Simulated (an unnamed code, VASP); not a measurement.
# GaN: VASP beside the unnamed code, part 2 of 2

Aim: how closely do two programs agree when they are given the same cell, functional and k mesh? The cell is taken from a series of runs on this material, whose earlier steps may have relaxed, scaled, displaced or heated it; both programs get it as it stands.

VASP 6.6.1 and the unnamed code.

So far: Set-up; VASP: G0W0 gap, PBE, DFT+U.

## 3. The unnamed code: G0W0 gap, PBE, DFT+U

Level of this step: the unnamed code beside VASP: G0W0 on Kohn-Sham DFT, plane waves, PBE, DFT+U (unnamed code).

The unnamed code runs on its PAW soft_1 files.

The same cell, functional and mesh now go to the unnamed code, which takes its cutoff from its data sets.

input.yaml

```yaml
crystal:
  lattice:
    - [3.19, 0.0, 0.0]
    - [-1.595, 2.7626210381, 0.0]
    - [0.0, 0.0, 5.189]
  atoms:
    - { symbol: Ga, position: [0.6666666667, 0.3333333333, 0.0] }
    - { symbol: Ga, position: [0.3333333333, 0.6666666667, 0.5] }
    - { symbol: "N", position: [0.6666666667, 0.3333333333, 0.375] }
    - { symbol: "N", position: [0.3333333333, 0.6666666667, 0.875] }
kpoints:
  mp_grid: { grid: [9, 9, 4] }
hamiltonian:
  xc: pbe
  hubbard:
    projectors: ortho-atomic
    sites: [{ species: Ga, l: d, u_eff: 3.0 }]
  pseudopotentials: { kind: paw, paw: { folder: soft_1 } }
scf:
  occupations: { method: fixed }
gw:
  n_empty_bands: 190
  ecut_chi: 150.0
  qp_bands: [v2, c2]
  qp_kpoints: band_edges
  screening: { model: contour_deformation }
```

The run is started by

```console
$ dft run input.yaml --threads 4 --pin off --max-ram 138240MiB --backend cuda --events-out ev --progress --plain --runs-dir out --devices 1 --max-vram 26GiB
```

Numbers of over 12 decimals in the logs are rounded to 6 here.

The log of the run:

```text
GPUs: using 1 of 1 available (devices: 1).
Engine: dft, x86_64-unknown-linux-gnu
Pseudopotentials: kind: paw
Pseudopotential: Ga, paw, valence charge 13, recommended cutoff 420 eV (normal), soft_1/Ga.paw
Pseudopotential: N, paw, valence charge 5, recommended cutoff 420 eV (normal), soft_1/N.paw
Functional definition: PBE
  parameter kappa = 0.804
  parameter beta = 0.066725
  exchange = pbe_x(kappa = kappa, mu = beta*pi^2/3)
  correlation = pbe_c(beta = beta)
device memory: the entry about to start is reckoned to put 1.0 GiB on a device that reports 68.6 GiB free (of which the cap on the GPU budget leaves the run 26.0 GiB)
GPU FFT provider: cuFFT
GPU libraries: cuBLAS 13.8.2, cuFFT 12.4.0, cuSOLVER 12.3.4
Crystal: 4 atoms, lattice volume = 45.729 Å³
Basis set: ecut = 420 eV, 917 PW (Γ)
Bands: 22, of which v1, the nominal top of the filled ones, is band 18 counted from 1 (17 counted from 0)
Symmetry: 12 space group operations
Space group: P63mc (ITA 186), of the structure as read, at distance tolerance 3.6e-5 Å
k-points: 36 of 324 (time reversal used)
Non-local potential: Ga, projectors of the file, l = 0: 2, l = 1: 2, l = 2: 3, l = 3: 1
Non-local potential: N, projectors of the file, l = 0: 2, l = 1: 2, l = 2: 1
PAW form: soft (Blöchl's): semilocal exchange-correlation on the pseudo side does not see the compensation charge
PAW one-centre angular grid: Ga, 590 points (default); XC on 64 Gauss nodes
PAW one-centre angular grid: N, 110 points (default); XC on 64 Gauss nodes
Initial density: superposition of atomic densities (chi_scale 0.1, normalization cell, long waves of neutral atoms under a Hubbard term (reshape's long-wave potential 0.00 eV rms, cloud 1.93 Å wide))
Initial wavefunctions: pseudopotential atomic-orbital guess
GPU buffer pool allocated for 20736 grid points (all kernels)
GPU transforms: local potential and band sums: pruned to the plane-wave sphere, on 24×24×36
Functional: x = pbe(κ = 0.804, μ = 0.219515), c = pbe(β = 0.066725)
SCF iter   1: F=—  HF=-8337.173689 eV  |F-HF|=—  |Δ(HF+E_count)|=         —  Δρ=1.13e-1  dr2=5.11e0  ethr=3.10e-3  ⟨swp⟩=4.0  Hψ=2836  notcnv=0  defer=11
preconditioner: auto → Resta (q_TF=auto, 2.622 Å⁻¹)  ε∞=4.5  [insulator: Δε(μ)=2.749 eV  Ē_g=17.685 eV  n_scr=22 (ndim 8)  ℏωp=32.9 eV  f_vac=0.000  ε∞_Penn≈4.5]
SCF iter   2: F=—  HF=-8335.881915 eV  |F-HF|=—  |Δ(HF+E_count)|=    1.29e0  Δρ=4.69e-2  dr2=5.30e-1  ethr=3.10e-3  ⟨swp⟩=2.0  Hψ=1471  notcnv=0  defer=25
SCF iter   3: F=—  HF=-8335.798493 eV  |F-HF|=—  |Δ(HF+E_count)|=   8.34e-2  Δρ=1.86e-2  dr2=1.12e-1  ethr=1.47e-3  ⟨swp⟩=2.0  Hψ=1011  notcnv=0  defer=69
SCF iter   4: F=—  HF=-8335.784062 eV  |F-HF|=—  |Δ(HF+E_count)|=   1.44e-2  Δρ=3.04e-3  dr2=5.18e-3  ethr=3.12e-4  ⟨swp⟩=3.0  Hψ=1513  notcnv=0  defer=70
SCF iter   5: F=—  HF=-8335.783573 eV  |F-HF|=—  |Δ(HF+E_count)|=   4.89e-4  Δρ=2.68e-3  dr2=1.92e-3  ethr=1.44e-5  ⟨swp⟩=2.0  Hψ=1513  notcnv=0  defer=70
SCF iter   6: F=—  HF=-8335.784765 eV  |F-HF|=—  |Δ(HF+E_count)|=   1.19e-3  Δρ=7.73e-4  dr2=2.23e-4  ethr=5.35e-6  ⟨swp⟩=3.0  Hψ=1514  notcnv=0  defer=70
SCF iter   7: F=—  HF=-8335.784958 eV  |F-HF|=—  |Δ(HF+E_count)|=   1.93e-4  Δρ=1.50e-4  dr2=1.20e-5  ethr=6.19e-7  ⟨swp⟩=2.0  Hψ=1457  notcnv=0  defer=62
SCF iter   8: F=—  HF=-8335.784971 eV  |F-HF|=—  |Δ(HF+E_count)|=   1.32e-5  Δρ=2.12e-5  dr2=1.66e-7  ethr=3.32e-8  ⟨swp⟩=2.0  Hψ=1440  notcnv=0
SCF iter   9: F=-8335.784971 eV  HF=-8335.784971 eV  |F-HF|=2.94e-9  |Δ(HF+E_count)|=   2.90e-7  Δρ=2.59e-6  dr2=3.20e-9  ethr=2.78e-10  ⟨swp⟩=4.6  Hψ=2780  notcnv=0
SCF 1 converged in 9 iterations: F = -8335.784971 eV  dr2 = 3.20e-9
  greatest PAW one-centre occupation: 0.995 electrons in one spin orbital (limit 2), on the Ga atom at site 0 (counted from 0), in its partial waves of l = 2
device memory: the entry about to start is reckoned to put 1.2 GiB (of the 1.3 GiB reckoned in all, the device holds 0.1 GiB already) on a device that reports 68.1 GiB free (of which the cap on the GPU budget leaves the run 25.9 GiB)
NSCF: frozen V_eff on 36 k-points, pencils in batches of 32, up to order 88
the band table was solved once the SCF had ended and its energy, with any forces and stress, was formed, with the checks that follow a solve (2596 applications of the Hamiltonian). They found nothing against the state; the energy, forces and stress were not computed again (output.eigenvalues in the input reference)
device memory: the entry about to start is reckoned to put 4.9 GiB on a device that reports 68.2 GiB free (of which the cap on the GPU budget leaves the run 26.0 GiB)
NSCF: frozen V_eff on 36 k-points
G₀W₀ screening: q 1/36
[... further progress lines ...]
device memory: the entry about to start is reckoned to put 0.3 GiB on a device that reports 66.9 GiB free (of which the cap on the GPU budget leaves the run 26.0 GiB)
NSCF: frozen V_eff on 1 k-points
[...]
--- Band table (eV; the first three rows and the last of 36) ---
  k-point 0: bands = [... 14 lower, 8.6128, 9.5858, 9.6491, 9.6491, 11.5724, 13.9245, 18.8635, 19.5669]
  k-point 1: bands = [... 14 lower, 8.7578, 8.7578, 9.4906, 9.4906, 12.7675, 14.0290, 18.4762, 19.2435]
  k-point 2: bands = [... 14 lower, 9.1174, 9.1174, 9.1174, 9.1174, 13.9079, 13.9079, 18.1610, 18.1610]
  k-point 35: bands = [... 14 lower, 5.4934, 5.4934, 8.1725, 8.1725, 16.0961, 16.0961, 16.9719, 16.9719]
Occupation matrices written to <dir>
--- G₀W₀: contour deformation, 7 samples at zero and on the imaginary axis and 2 off it, 324 q-points, 190 empty bands' worth ---
  eigenvalues of the whole cell's RPA ε∞ on this k-mesh (on a slab, of 1 + 4πα/V) = 5.5754, 5.5754, 5.7721; static W/v taken at q = 0 is 0.176750
  bands read: the sum over 208 bands ends inside a degenerate multiplet in 1 slot, whose members it reads at an even weight; the widest, k=0: bands 208 to 209 (counted from 1) at 1/2 each
  gw.qp_kpoints: band_edges: 20 of 36 stored k-points solved, in 1 pass; an edge of the gap read off the rows below is read off those points alone
    valence top: of the k-points left out ik 7 came nearest to being solved in a further pass, in band 18 (counted from 1, as in the quasiparticle table): it holds the edge there only if its correction is more favourable than any solved in that band by at least 0.631 eV; those differ by 0.298 eV
    conduction bottom: of the k-points left out ik 16 came nearest to being solved in a further pass, in band 19 (counted from 1, as in the quasiparticle table): it holds the edge there only if its correction is more favourable than any solved in that band by at least 2.037 eV; those differ by 0.620 eV
    ik  band        ε_KS         Σx   Σc(E_QP)       V_xc       Z   E_QP_lin       E_QP  E_QP is
     0    17      9.6491   -23.5294     2.8878   -20.0384  0.7725     9.0417     9.0458  root
     0    18      9.6491   -23.5294     2.8878   -20.0384  0.7725     9.0417     9.0458  root
     0    19     11.5724   -11.6258    -3.6146   -15.7635  0.8082    12.0976    12.0955  root
     0    20     13.9245   -10.2022    -4.4188   -15.2679  0.8144    14.5755    14.5713  root
     1    17      9.4906   -23.4208     2.9497   -19.8447  0.7720     8.8596     8.8642  root
     1    18      9.4906   -23.4208     2.9497   -19.8447  0.7720     8.8596     8.8642  root
     1    19     12.7675   -12.2415    -3.6537   -16.4752  0.7987    13.3503    13.3474  root
     1    20     14.0290   -10.1927    -4.4444   -15.2960  0.8112    14.6924    14.6880  root
     2    17      9.1174   -23.1118     3.0501   -19.3898  0.7711     8.4399     8.4455  root
     2    18      9.1174   -23.1118     3.0501   -19.3898  0.7711     8.4399     8.4455  root
     2    19     13.9079   -10.9022    -4.3080   -15.8855  0.8003    14.5881    14.5832  root
     2    20     13.9079   -10.9022    -4.3080   -15.8855  0.8003    14.5881    14.5832  root
     3    17      9.4639   -23.3185     2.9325   -19.7598  0.7720     8.8330     8.8376  root
     3    18      9.5429   -23.4444     2.9301   -19.8961  0.7721     8.9203     8.9247  root
     3    19     12.4622   -12.3551    -3.5290   -16.4361  0.7999    13.0166    13.0141  root
     3    20     14.6364   -10.5215    -4.5278   -15.7625  0.8066    15.3554    15.3497  root
     4    17      9.1327   -23.0584     3.0174   -19.3698  0.7713     8.4558     8.4614  root
     4    18      9.3578   -23.2946     2.9865   -19.6647  0.7716     8.7094     8.7143  root
     4    19     13.2817   -12.0472    -3.8407   -16.5105  0.7955    13.9081    13.9043  root
     4    20     14.7150   -10.4965    -4.5679   -15.7882  0.8030    15.4448    15.4389  root
     5    17      8.9300   -22.9243     3.0889   -19.1415  0.7705     8.2300     8.2362  root
     5    18      8.9300   -22.9243     3.0889   -19.1415  0.7705     8.2300     8.2362  root
     5    19     14.4419   -11.0456    -4.4344   -16.1990  0.7933    15.1671    15.1610  root
     5    20     14.4419   -11.0456    -4.4344   -16.1990  0.7933    15.1671    15.1610  root
[...]
33    17      6.6613   -21.2121     3.5719   -16.7480  0.7569     5.7539     5.7691  root
    33    18      6.9717   -21.5044     3.5574   -17.0460  0.7595     6.0558     6.0709  root
    33    19     14.8051    -7.3708    -4.1839   -11.7757  0.8243    15.0265    15.0260  root
    33    20     17.4645   -11.2793    -5.5594   -17.9071  0.7679    18.5552    18.5330  root
    35    17      8.1725   -22.1371     3.2421   -18.1426  0.7667     7.4122     7.4201  root
    35    18      8.1725   -22.1371     3.2421   -18.1426  0.7667     7.4122     7.4201  root
    35    19     16.0961    -9.4978    -4.7985   -14.9432  0.8078    16.7484    16.7429  root
    35    20     16.0961    -9.4978    -4.7985   -14.9432  0.8078    16.7484    16.7429  root
```

The job ended after 33 s (1 × NVIDIA H100 80GB HBM3 (shared by up to 3 runs) with 4 threads of AMD EPYC 7R13 (Zen 3), shared host; peak memory 1.5 GiB).

## 4. Differences

Known differences besides the potentials themselves: U acts on the PAW sphere in VASP and on atomic orbitals in the unnamed code, so only states and trends compare; fixed occupations in the unnamed code, narrow Gaussian smearing in VASP; the cutoff is 420 eV in the unnamed code and 450 eV in VASP; the unnamed code integrates over frequency by contour deformation, VASP on a grid of NOMEGA points; the unnamed code's G0W0 levels solve the quasiparticle equation, VASP's are linearised. Total energies have different zeros and are not compared.

The two programs side by side:

| quantity | unnamed code | VASP | difference |
| --- | --- | --- | --- |
| G0W0 gap on the mesh (eV) | 3.05 | 3.14 | -0.09 |
| Kohn-Sham gap under it (eV) | 1.92 | 2.11 | -0.19 |

## 5. Outcome

```
difference in G0W0 gap on the mesh (G0W0 gap, PBE, DFT+U) : -0.089 eV
```

**Reading.** The difference in G0W0 gap on the mesh is -0.089 eV (G0W0 gap, PBE, DFT+U). How closely two codes agree says nothing of how well the functional describes the real material.

[Lines on the potential files, build, host, timing and source positions are cut from VASP's logs without a mark.]

[Logs are printed without paths, hosts, clocks, repeated set-up lines and the standing remarks that a program may print on its own settings, such as how far it seeks lower states.]

[Hosts, paths, dates, database ids (printed as entryN), source tags and the programs' standing remarks are cut or masked in the printed files.]
